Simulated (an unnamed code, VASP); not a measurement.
# BP in two plane-wave programs, part 2 of 3

One calculation is typed for both programs; each brings its own data sets. How far apart do they land? The cell is taken from a series of runs on this material, whose earlier steps may have relaxed, scaled, displaced or heated it; both programs get it as it stands.

VASP 6.6.1 and the unnamed code.

So far: The starting structure; the unnamed code: zone-centre phonons, LDA, pair 1.

## Step 3: VASP: zone-centre phonons, LDA, pair 1

Level of this step: LDA; plane waves and PAW (B, P) (VASP).

The same cell, functional (in two slightly different forms) and mesh now go to VASP, with its own data sets.

Lines of VASP's logs that name or quote its potential files are left out.

The input, INCAR:

```
SYSTEM = BP
PREC = Accurate
ENCUT = 500
EDIFF = 1E-08
NELM = 120
ISMEAR = 0
SIGMA = 0.01
LREAL = .FALSE.
ALGO = Normal
GGA = CA
NBANDS = 10
LORBIT = 11
LWAVE = .FALSE.
LCHARG = .FALSE.
ISIF = 2
LDIPOL = .TRUE.
IDIPOL = 3
DIPOL = 0.5 0.5 0.42
LVHAR = .TRUE.
IBRION = 8
LASPH = .TRUE.
GGA_COMPAT = .FALSE.
EFERMI = MIDGAP
NELMDL = -8
KPAR = 2
```

The input, POSCAR:

```
BP
1.0
    3.0837028154      0.0000000000      0.0000000000
   -1.5418514077      2.6705649759      0.0000000000
    0.0000000000      0.0000000000     23.8000000000
B P
1 1
Direct
    0.3333333333      0.6666666667      0.4201680672
    0.6666666667      0.3333333333      0.4201680672
```

The input, KPOINTS:

```
Automatic mesh
0
Gamma
12 12 1
0 0 0
```

PAW data sets: B and P (LDA family, release 64).

On the command line:

```bash
> mpirun -np 2 vasp_std
```

Numbers of over 12 decimals in the logs are rounded to 6 here.

The program printed:

```text
[banner, memory and clock lines left out]
running    2 mpi-ranks, on    1 nodes
 distrk:  each k-point on    1 cores,    2 groups
 distr:  one band on    1 cores,    1 groups

 POSCAR found type information on POSCAR B P
 POSCAR found :  2 types and       2 ions
 LDA part: xc-table for (Slater(with rela. corr.)+CA(PZ))
 , standard interpolation
 POSCAR, INCAR and KPOINTS ok, starting setup
 FFT: planning ... GRIDC
 FFT: planning ... GRID_SOFT
 FFT: planning ... GRID
 WAVECAR not read
 entering main loop
       N       E                     dE             d eps       ncg     rms          rms(c)
DAV:   1     0.530072085487E+02    0.53007E+02   -0.25605E+03   380   0.506E+02
DAV:   2    -0.979347694360E+01   -0.62801E+02   -0.52212E+02   556   0.962E+01
DAV:   3    -0.146778044774E+02   -0.48843E+01   -0.48799E+01   590   0.387E+01
DAV:   4    -0.147157963373E+02   -0.37992E-01   -0.37983E-01   606   0.377E+00
DAV:   5    -0.147159847328E+02   -0.18840E-03   -0.18834E-03   554   0.245E-01
DAV:   6    -0.147159864889E+02   -0.17561E-05   -0.17561E-05   642   0.210E-02
DAV:   7    -0.147159865063E+02   -0.17369E-07   -0.17366E-07   576   0.156E-03
DAV:   8    -0.147159865064E+02   -0.14165E-09   -0.14293E-09   658   0.148E-04    0.863E+00
DAV:   9    -0.135126384932E+02    0.12033E+01   -0.38254E+00   452   0.808E+00    0.436E+00
DAV:  10    -0.132782077927E+02    0.23443E+00   -0.53576E-01   530   0.374E+00    0.150E+00
DAV:  11    -0.132519165349E+02    0.26291E-01   -0.92666E-02   512   0.149E+00    0.368E-01
DAV:  12    -0.132496826610E+02    0.22339E-02   -0.30368E-03   498   0.319E-01    0.137E-01
DAV:  13    -0.132492399470E+02    0.44271E-03   -0.88595E-04   506   0.162E-01    0.621E-02
DAV:  14    -0.132491888413E+02    0.51106E-04   -0.68099E-04   438   0.985E-02    0.680E-02
[...]
DAV:  20    -0.132506202747E+02   -0.80464E-04   -0.85354E-06   456   0.106E-02    0.175E-03
DAV:  21    -0.132506368211E+02   -0.16546E-04   -0.57712E-07   488   0.355E-03    0.397E-03
DAV:  22    -0.132506447555E+02   -0.79344E-05   -0.34916E-07   454   0.240E-03    0.403E-04
DAV:  23    -0.132506462707E+02   -0.15151E-05   -0.39013E-08   492   0.904E-04    0.130E-03
DAV:  24    -0.132506468205E+02   -0.54979E-06   -0.16278E-08   438   0.570E-04    0.146E-04
DAV:  25    -0.132506469214E+02   -0.10091E-06   -0.12492E-09   490   0.178E-04    0.207E-04
DAV:  26    -0.132506469644E+02   -0.42985E-07   -0.27607E-10   424   0.691E-05    0.162E-05
DAV:  27    -0.132506469675E+02   -0.31303E-08   -0.15895E-12   506   0.221E-05
   1 F= -.13250647E+02 E0= -.13250647E+02  d E =0.000000E+00
 Linear response reoptimize wavefunctions to high precision
DAV:   1    -0.132506469678E+02   -0.29399E-09    0.90911E-12   404   0.155E-05
DAV:   2    -0.132506469677E+02    0.67985E-10    0.26031E-11   576   0.121E-06
 Linear response DOF=           4
 Linear response progress:
  Degree of freedom:   1/  4
       N       E                     dE             d eps       ncg     rms          rms(c)
RMM:   1    -0.516033000296E-01   -0.51603E-01    0.10481E-02  3308   0.130E+00
RMM:   2    -0.489292630207E-01    0.26740E-02   -0.16294E-03  2771   0.277E-01    0.225E-01
RMM:   3    -0.484302082170E-01    0.49905E-03   -0.97704E-04  2331   0.164E-01    0.115E-01
RMM:   4    -0.489447080201E-01   -0.51450E-03   -0.89814E-04  2381   0.153E-01    0.147E-02
RMM:   5    -0.488740152551E-01    0.70693E-04   -0.28215E-05  2486   0.350E-02    0.272E-03
RMM:   6    -0.488880470820E-01   -0.14032E-04   -0.12783E-06  2744   0.670E-03    0.161E-03
RMM:   7    -0.488796575443E-01    0.83895E-05   -0.14043E-07  2666   0.277E-03    0.892E-04
RMM:   8    -0.488872809808E-01   -0.76234E-05   -0.25065E-07  2805   0.162E-03    0.885E-05
RMM:   9    -0.488870323589E-01    0.24862E-06   -0.26573E-08  3028   0.570E-04    0.559E-05
RMM:  10    -0.488868553328E-01    0.17703E-06   -0.86849E-08  2986   0.338E-04    0.883E-06
RMM:  11    -0.488868058006E-01    0.49532E-07   -0.10324E-07  3137   0.295E-04    0.693E-06
RMM:  12    -0.488867907808E-01    0.15020E-07   -0.10348E-07  3122   0.281E-04    0.368E-06
RMM:  13    -0.488867830266E-01    0.77542E-08   -0.89091E-08  3102   0.276E-04    0.194E-06
 first order change of Fermi-energy   0.10514E-04
 force on displaced ion       1 direction 1 : -35.162   0.022   0.000
 Linear response progress:
  Degree of freedom:   2/  4
       N       E                     dE             d eps       ncg     rms          rms(c)
RMM:   1    -0.482357930968E-01   -0.48236E-01   -0.24607E-04   822   0.935E-01
RMM:   2    -0.482999434087E-01   -0.64150E-04   -0.61633E-04   720   0.157E-01    0.150E-01
RMM:   3    -0.481980148133E-01    0.10193E-03   -0.13679E-04   648   0.683E-02    0.840E-02
RMM:   4    -0.484592357223E-01   -0.26122E-03   -0.12615E-04   729   0.657E-02    0.867E-03
RMM:   5    -0.484710947126E-01   -0.11859E-04   -0.10452E-05   735   0.164E-02    0.426E-03
RMM:   6    -0.485041384228E-01   -0.33044E-04   -0.37658E-06   724   0.776E-03    0.168E-03
RMM:   7    -0.485254892118E-01   -0.21351E-04   -0.12857E-06   728   0.346E-03    0.116E-03
RMM:   8    -0.485651245363E-01   -0.39635E-04   -0.30904E-06   784   0.459E-03    0.588E-04
RMM:   9    -0.485630950316E-01    0.20295E-05   -0.40552E-07   786   0.128E-03    0.358E-04
RMM:  10    -0.485633427412E-01   -0.24771E-06   -0.10443E-06   801   0.219E-03    0.217E-04
RMM:  11    -0.485634556344E-01   -0.11289E-06   -0.32221E-07   819   0.766E-04    0.142E-04
RMM:  12    -0.485611092539E-01    0.23464E-05   -0.33394E-07   813   0.791E-04    0.498E-05
RMM:  13    -0.485605105689E-01    0.59868E-06   -0.29299E-07   824   0.458E-04    0.251E-05
RMM:  14    -0.485604459419E-01    0.64627E-07   -0.28050E-07   817   0.387E-04    0.136E-05
[...]
RMM:  23    -0.485616147856E-01    0.16520E-10   -0.35553E-07   738   0.298E-04    0.546E-07
RMM:  24    -0.485616148556E-01   -0.70001E-10   -0.28546E-07   738   0.298E-04    0.580E-07
RMM:  25    -0.485616174600E-01   -0.26044E-08   -0.31229E-07   713   0.298E-04    0.667E-07
RMM:  26    -0.485616183756E-01   -0.91561E-09   -0.35622E-07   711   0.297E-04    0.453E-07
RMM:  27    -0.485616192482E-01   -0.87262E-09   -0.27897E-07   745   0.297E-04    0.826E-07
RMM:  28    -0.485616195200E-01   -0.27180E-09   -0.30657E-07   749   0.297E-04    0.961E-07
RMM:  29    -0.485616194677E-01    0.52342E-10   -0.30894E-07   769   0.297E-04    0.882E-07
RMM:  30    -0.485616194591E-01    0.85655E-11   -0.28303E-07   750   0.297E-04    0.988E-07
 first order change of Fermi-energy   0.44726E-01
 force on displaced ion       1 direction 3 :  -0.000  -0.000   1.126
 Linear response progress:
  Degree of freedom:   3/  4
       N       E                     dE             d eps       ncg     rms          rms(c)
RMM:   1    -0.476841389851E-01   -0.47684E-01    0.26803E-03  3310   0.155E+00
RMM:   2    -0.449959061747E-01    0.26882E-02   -0.16069E-03  2664   0.296E-01    0.219E-01
RMM:   3    -0.450754761349E-01   -0.79570E-04   -0.30093E-04  2342   0.982E-02    0.116E-01
RMM:   4    -0.455601140199E-01   -0.48464E-03   -0.26084E-04  2461   0.819E-02    0.157E-02
RMM:   5    -0.455458680280E-01    0.14246E-04   -0.10150E-05  2644   0.174E-02    0.903E-03
RMM:   6    -0.455271377191E-01    0.18730E-04   -0.65749E-07  2671   0.498E-03    0.668E-03
RMM:   7    -0.455321790807E-01   -0.50414E-05   -0.35522E-07  2586   0.178E-03    0.447E-04
RMM:   8    -0.455334021600E-01   -0.12231E-05   -0.34377E-07  2832   0.795E-04    0.105E-04
RMM:   9    -0.455328880695E-01    0.51409E-06   -0.23784E-07  2948   0.603E-04    0.234E-05
RMM:  10    -0.455330468924E-01   -0.15882E-06   -0.26645E-07  3050   0.529E-04    0.129E-05
RMM:  11    -0.455329944999E-01    0.52393E-07   -0.36575E-07  3017   0.503E-04    0.712E-06
RMM:  12    -0.455330043117E-01   -0.98118E-08   -0.40059E-07  3150   0.496E-04    0.748E-07
RMM:  13    -0.455330035913E-01    0.72038E-09   -0.20213E-07  3093   0.493E-04    0.705E-07
RMM:  14    -0.455330053399E-01   -0.17485E-08   -0.22607E-07  3079   0.492E-04    0.215E-07
[...]
RMM:  19    -0.455330059564E-01   -0.11521E-10   -0.27971E-07  3150   0.491E-04    0.427E-07
RMM:  20    -0.455330060553E-01   -0.98856E-10   -0.14684E-07  3206   0.491E-04    0.308E-07
RMM:  21    -0.455330058860E-01    0.16926E-09   -0.28004E-07  3205   0.491E-04    0.531E-07
RMM:  22    -0.455330059586E-01   -0.72644E-10   -0.16287E-07  3263   0.491E-04    0.381E-07
RMM:  23    -0.455330060704E-01   -0.11173E-09   -0.26604E-07  3268   0.491E-04    0.504E-07
RMM:  24    -0.455330059267E-01    0.14362E-09   -0.15377E-07  3294   0.491E-04    0.436E-07
RMM:  25    -0.455330059812E-01   -0.54469E-10   -0.23443E-07  3316   0.491E-04    0.475E-07
RMM:  26    -0.455330058077E-01    0.17355E-09   -0.17627E-07  3360   0.491E-04    0.439E-07
 first order change of Fermi-energy  -0.51709E-04
 force on displaced ion       2 direction 1 : -35.142   0.025   0.000
 Linear response progress:
  Degree of freedom:   4/  4
       N       E                     dE             d eps       ncg     rms          rms(c)
RMM:   1    -0.733892477068E-01   -0.73389E-01    0.48718E-03   840   0.113E+00
RMM:   2    -0.734651548689E-01   -0.75907E-04   -0.77930E-04   718   0.185E-01    0.121E-01
RMM:   3    -0.724732986767E-01    0.99186E-03   -0.78615E-04   680   0.109E-01    0.691E-02
RMM:   4    -0.724629003808E-01    0.10398E-04   -0.16987E-04   737   0.530E-02    0.255E-02
RMM:   5    -0.727044138780E-01   -0.24151E-03   -0.16642E-05   718   0.226E-02    0.623E-03
RMM:   6    -0.729202388494E-01   -0.21582E-03   -0.14231E-05   732   0.150E-02    0.461E-03
RMM:   7    -0.730368806489E-01   -0.11664E-03   -0.79236E-06   743   0.821E-03    0.194E-03
RMM:   8    -0.730703886417E-01   -0.33508E-04   -0.46156E-06   789   0.593E-03    0.997E-04
RMM:   9    -0.730644888789E-01    0.58998E-05   -0.16337E-06   797   0.321E-03    0.478E-04
RMM:  10    -0.730576672993E-01    0.68216E-05   -0.47027E-07   770   0.185E-03    0.277E-04
RMM:  11    -0.730473446847E-01    0.10323E-04   -0.14054E-07   813   0.986E-04    0.837E-05
RMM:  12    -0.730428019707E-01    0.45427E-05   -0.36322E-08   782   0.465E-04    0.764E-05
RMM:  13    -0.730407557470E-01    0.20462E-05   -0.18336E-08   804   0.314E-04    0.178E-05
RMM:  14    -0.730408744069E-01   -0.11866E-06   -0.11452E-08   795   0.184E-04    0.619E-06
RMM:  15    -0.730410519738E-01   -0.17757E-06    0.15298E-08   784   0.164E-04    0.422E-06
RMM:  16    -0.730415470776E-01   -0.49510E-06    0.13406E-07   771   0.149E-04    0.344E-06
RMM:  17    -0.730421393108E-01   -0.59223E-06    0.45275E-07   795   0.146E-04    0.205E-06
RMM:  18    -0.730423042825E-01   -0.16497E-06    0.25272E-07   716   0.141E-04    0.133E-06
RMM:  19    -0.730423738172E-01   -0.69535E-07    0.44647E-07   734   0.139E-04    0.144E-06
RMM:  20    -0.730423731592E-01    0.65796E-09   -0.12079E-08   716   0.136E-04    0.150E-06
 first order change of Fermi-energy   0.70134E-01
 force on displaced ion       2 direction 3 :  -0.000   0.000  -7.840
 Linear response finished
```

Parts of OUTCAR (step 3):

```text
ion  position               nearest neighbor table
   1  0.333  0.667  0.420-   2 1.78   2 1.78   2 1.78
   2  0.667  0.333  0.420-   1 1.78   1 1.78   1 1.78

  LATTYP: Found a hexagonal cell.
 ALAT       =     3.0837028154
 C/A-ratio  =     7.7179940561

 Subroutine GETGRP returns: Found 12 space group operations
 (whereof  6 operations were pure point group operations)

The static configuration has the point symmetry C_3v.
 The point group associated with its full space group is D_3h.

 Found     19 irreducible k-points:

   k-points           NKPTS =     19   k-points in BZ     NKDIM =     19   number of bands    NBANDS=     10

   dimension x,y,z NGX =    24 NGY =   24 NGZ =  180
   dimension x,y,z NGXF=    48 NGYF=   48 NGZF=  360

   ENCUT  =  500.0 eV  36.75 Ry    6.06 a.u.   5.62  5.62 43.39*2*pi/ulx,y,z

   NELECT =       8.0000    total number of electrons

 k-points in reciprocal lattice and weights: Automatic mesh
   0.00000000  0.00000000  0.00000000       0.007
   0.08333333 -0.00000000  0.00000000       0.042
   0.16666667 -0.00000000  0.00000000       0.042
   0.25000000  0.00000000  0.00000000       0.042
   0.33333333 -0.00000000  0.00000000       0.042
   0.41666667  0.00000000  0.00000000       0.042
   0.50000000  0.00000000  0.00000000       0.021
   0.08333333  0.08333333  0.00000000       0.042
   0.16666667  0.08333333  0.00000000       0.083
[...]
0.33333333  0.25000000  0.00000000       0.083
   0.33333333  0.33333333  0.00000000       0.014

 dipolmoment           0.000000      0.000000      0.000000 electrons x Angstroem

 average (electrostatic) potential at core
       1 -40.9540       2 -93.0050

  Total        3.4530123      3.4530123     -0.0093150      0.0000000      0.0000000      0.0000000
  in kB       28.2264384     28.2264384     -0.0761453      0.0000000      0.0000000      0.0000000
  external PRESSURE =      18.7922439 kB  Pullay stress =       0.0000000 kB

  energy-cutoff  :      500.00
  volume of cell :      196.00
      direct lattice vectors                 reciprocal lattice vectors
     3.083702815  0.000000000  0.000000000     0.324285465  0.187226300  0.000000000
    -1.541851408  2.670564976  0.000000000     0.000000000  0.374452600  0.000000000
     0.000000000  0.000000000 23.800000000     0.000000000  0.000000000  0.042016807

 POSITION                                       TOTAL-FORCE (eV/Angst)
 -----------------------------------------------------------------------------------
     -0.00000      1.78038     10.00000         0.000000      0.000000      0.000000
      1.54185      0.89019     10.00000        -0.000000      0.000000     -0.000000
 -----------------------------------------------------------------------------------
    total drift:                               -0.000000      0.000000      0.000006

 Eigenvectors and eigenvalues of the dynamical matrix
 ----------------------------------------------------

   1 f  =   32.744109 THz   205.737303 2PiTHz 1092.225900 cm-1   135.418692 meV
             X         Y         Z           dx          dy          dz
     -0.000000  1.780377 10.000000     0.000000   -0.861034   -0.000000
      1.541851  0.890188 10.000000    -0.000000    0.508547    0.000000

   2 f  =   32.744109 THz   205.737303 2PiTHz 1092.225900 cm-1   135.418692 meV
             X         Y         Z           dx          dy          dz
     -0.000000  1.780377 10.000000    -0.861034    0.000000    0.000000
      1.541851  0.890188 10.000000     0.508547    0.000000    0.000000

   3 f  =    8.987778 THz    56.471872 2PiTHz  299.799992 cm-1    37.170445 meV
             X         Y         Z           dx          dy          dz
     -0.000000  1.780377 10.000000    -0.000000    0.000000   -0.388826
      1.541851  0.890188 10.000000     0.000000    0.000000    0.921311

   4 f/i=    0.004070 THz     0.025573 2PiTHz    0.135761 cm-1     0.016832 meV
             X         Y         Z           dx          dy          dz
     -0.000000  1.780377 10.000000    -0.508547    0.000000   -0.000000
      1.541851  0.890188 10.000000    -0.861034   -0.000000    0.000000

   5 f/i=    0.004070 THz     0.025573 2PiTHz    0.135761 cm-1     0.016832 meV
             X         Y         Z           dx          dy          dz
     -0.000000  1.780377 10.000000     0.000000    0.508547   -0.000000
      1.541851  0.890188 10.000000    -0.000000    0.861034   -0.000000

   6 f/i=    6.661365 THz    41.854590 2PiTHz  222.199215 cm-1    27.549179 meV
             X         Y         Z           dx          dy          dz
     -0.000000  1.780377 10.000000    -0.000000   -0.000000   -0.921311
      1.541851  0.890188 10.000000     0.000000   -0.000000   -0.388826

 ELASTIC MODULI CONTR FROM IONIC RELAXATION (kBar)
 Direction    XX          YY          ZZ          XY          YZ          ZX
 --------------------------------------------------------------------------------
 XX         -89.6288     89.6288      0.0000     -0.0000     -0.0000      0.0000
 YY          89.6288    -89.6288     -0.0000      0.0000     -0.0000      0.0000
 ZZ           0.0000     -0.0000     -0.0000      0.0000      0.0000      0.0000
 XY          -0.0000      0.0000      0.0000    -89.6288     -0.0000      0.0000
 YZ          -0.0000     -0.0000      0.0000     -0.0000     -0.0000      0.0000
 ZX           0.0000      0.0000      0.0000      0.0000      0.0000      0.0000
 --------------------------------------------------------------------------------

 vacuum level on the upper side and lower side of the slab         1.449         1.449
```

The gap is read on the k-mesh alone, so it is an upper bound where the band edges lie off the mesh. Energies printed during the response cycles are not total energies of the cell.

## Step 4: Comparison

Known differences besides the potentials themselves: the two LDA forms differ slightly; fixed occupations in the unnamed code, narrow Gaussian smearing in VASP; the unnamed code cuts the interaction across the vacuum, VASP repeats the sheet with a dipole correction (LDIPOL); the cutoff is 420 eV in the unnamed code and 500 eV in VASP; VASP's log shows a relativistic correction to its local exchange, the unnamed code's none. Total energies have different zeros and are not compared.

The two programs side by side:

| quantity | unnamed code | VASP | difference |
| --- | --- | --- | --- |
| frequency 1 of the sorted lists (cm⁻¹) | 0.0 | -222.2 | +222.2 |

That frequency is where the two lists differ most. Here are all the zone-centre modes by rising frequency (cm⁻¹; imaginary ones negative). Three are rigid translations and should lie at zero:

```
program                                      modes
 unnamed      0.0, 0.0, 0.0, 273.2, 1095.0, 1095.0
   VASP  -222.2, -0.1, -0.1, 299.8, 1092.2, 1092.2
```

Not compared: the zone-centre modes one by one (VASP has an acoustic mode far from zero). Where the cell holds vacuum, a pressure given here is an average over it and none of the material.

## Rerun: the dipole correction in a response run

The input of VASP's phonon run in step 3 combines linear response (IBRION = 8) with the dipole correction (LDIPOL). VASP doesn't warn of that, but in this version the combination can spoil the modes that move atoms along the normal. The modes show it: a free slab can be moved in any direction at no cost, so three of them must be zero, yet only two lie within 10 cm⁻¹ of zero.

The rerun leaves the dipole correction out. Changes to INCAR:

```diff
-LDIPOL = .TRUE.
-IDIPOL = 3
-DIPOL = 0.5 0.5 0.42
-LVHAR = .TRUE.
```

Before and after:

| run | LDIPOL |
| --- | --- |
| first run | on |
| rerun | off |
| finite displacements | on |

The modes in cm⁻¹, with imaginary ones negative and each column sorted, so that a row need not be the same vibration throughout:

| no. | first run | rerun | finite displacements | unnamed code, unchanged |
| --- | --- | --- | --- | --- |
| 1 | -222.2 | -0.1 | 0.0 | 0.0 |
| 2 | -0.1 | -0.1 | 0.0 | 0.0 |
| 3 | -0.1 | 0.0 | 0.0 | 0.0 |
| 4 | 299.8 | 275.3 | 275.5 | 273.2 |
| 5 | 1092.2 | 1092.2 | 1092.3 | 1095.0 |
| 6 | 1092.2 | 1092.2 | 1092.3 | 1095.0 |

Finite displacements (IBRION = 6) are an independent check, and do work with the dipole correction. Row by row, the rerun and that check differ by at most 0.2 cm⁻¹. The first run was on 2 MPI ranks of Intel Xeon Platinum 8375C at 2.90GHz (Ice Lake), shared host. The new runs used another build of VASP 6.6.1, on 2 MPI ranks of AMD EPYC (Zen 4) in a virtual machine, shared host.

Row by row, the first run and the rerun differ most at no. 1 (-222.2 against -0.1 cm⁻¹) and no. 4 (299.8 against 275.3 cm⁻¹). Row by row, the rerun and the unnamed code differ by at most 2.8 cm⁻¹. The new values replace the first ones. The other numbers above are still those of the first settings.

(Part 2 of 3 ends here.)

[Lines on the potential files, build, host, timing and source positions are cut from VASP's logs without a mark.]

[Logs are printed without paths, hosts, clocks, repeated set-up lines and the standing remarks that a program may print on its own settings, such as how far it seeks lower states.]

[Hosts, paths, dates, database ids (printed as entryN), source tags and the programs' standing remarks are cut or masked in the printed files.]

[VASP runs that did not converge can be left out without a line of their own.]
